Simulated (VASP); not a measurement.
Crystal: LiS4.

```xyz
5
Lattice="4.7275 0.0000 0.0000 0.0000 4.7275 0.0000 0.0000 0.0000 5.7994" Properties=species:S:1:pos:R:3 pbc="T T T"
Li    0.0000    0.0000    0.0000
S     1.2621    1.2621    2.8997
S     3.4654    3.4654    2.8997
S     3.4654    1.2621    2.8997
S     1.2621    3.4654    2.8997
```

The cell was built by a generator and needn't be a form met in nature.

The cell isn't the ideal one: random cell by space group and Wyckoff sites (P4/mmm, No. 123).

```yaml
Program: VASP 6.6.1
Task: relaxation of cell and atoms
Functional: PBE
Potentials_or_basis: VASP PAW PBE potentials, release 64 (Li_sv, S)
Cutoff: 600 eV
k_mesh: 4 × 4 × 4
Occupations: gaussian, width 0.1 eV
Spin: no spin polarisation
```

At the start: pressure 4.1 GPa; volume 25.92 Å³/atom.

Q: Where does the relaxation end?

A: Over 13 steps the energy falls by 298.7 meV/atom and the volume is 19.68 Å³/atom (-24.1 %); space group P4/mmm (No. 123, to 0.05 Å).

The path:
```tsv
step	energy change (eV)	largest force (eV/Å)	pressure (GPa)	volume (Å³)
1	0.0000	0.0539	4.06	129.61
2	-0.5419	0.4941	-3.93	141.63
3	-0.5540	0.4302	-3.02	139.85
4	-0.8207	0.3040	-2.80	132.35
5	-1.3708	0.3573	-0.82	109.88
6	-1.4080	0.6690	0.63	102.34
7	-1.4076	0.5727	0.14	104.63
8	-1.4568	0.0189	-1.91	101.46
9	-1.4620	0.1136	-1.49	102.17
10	-1.4861	0.0537	0.49	96.30
11	-1.4874	0.0661	0.08	97.32
12	-1.4913	0.0462	0.08	97.75
13	-1.4936	0.0206	0.11	98.39
```

Final structure:
```cif
data_structure
_symmetry_space_group_name_H-M 'P 1'
_symmetry_Int_Tables_number 1
_cell_length_a 4.9642
_cell_length_b 4.9642
_cell_length_c 3.9925
_cell_angle_alpha 90.000
_cell_angle_beta 90.000
_cell_angle_gamma 90.000
_cell_volume 98.39
loop_
_atom_site_label
_atom_site_type_symbol
_atom_site_fract_x
_atom_site_fract_y
_atom_site_fract_z
_atom_site_occupancy
Li1 Li 0.00000 0.00000 0.00000 1
S1 S 0.27300 0.27300 0.50000 1
S2 S 0.72700 0.72700 0.50000 1
S3 S 0.72700 0.27300 0.50000 1
S4 S 0.27300 0.72700 0.50000 1
```

Caveat: the cutoff is under 1.25 times the usual one of these potentials, so pressure, stress and relaxed cells hold a basis-set (Pulay) error; the volume moved by over 15 % at a fixed basis, so the end points are rough.

Time and hardware: the PBE cell relaxation behind this (5 atoms in its input) took 4.5 min (wall time) on one MPI rank of Intel Xeon Platinum 8488C (Sapphire Rapids). Command: `mpirun -np 1 vasp_std > vasp.out`. The host was shared with other jobs.

Follow-up:

The output of the VASP run above holds a warning:

```
Your highest band is occupied at some k-points! Unless you are
performing a calculation for an insulator or semiconductor, without
unoccupied bands, you have included TOO FEW BANDS!! Please increase
the parameter NBANDS in file INCAR to ensure that the highest band
is unoccupied at all k-points. It is always recommended to include
a few unoccupied bands to accelerate the convergence of
molecular-dynamics runs (even for insulators or semiconductors),
since the presence of unoccupied bands improves wavefunction
prediction and helps to suppress 'band-crossings'.
```

With 17 bands the highest one wasn't always empty. A run without an empty band can't tell whether further states should be occupied, and if they should, its results are off.

So the calculation was run again with this line in the INCAR, all else as before:

```
NBANDS = 24
```

The warning no longer appears.

|  | first run | second run |
| --- | --- | --- |
| relaxed volume per atom (Å³) | 19.68 | 19.66 |
| relaxed length of the first cell vector (Å) | 4.964 | 4.966 |
| relaxed length of the third cell vector (Å) | 3.992 | 3.985 |

Here the values hardly move, which could only be known by checking.

Both runs used VASP 6.6.1, the later one in a build with local bug fixes. The second took 273 s on one core of an Intel Xeon 6975P-C, on a shared host.
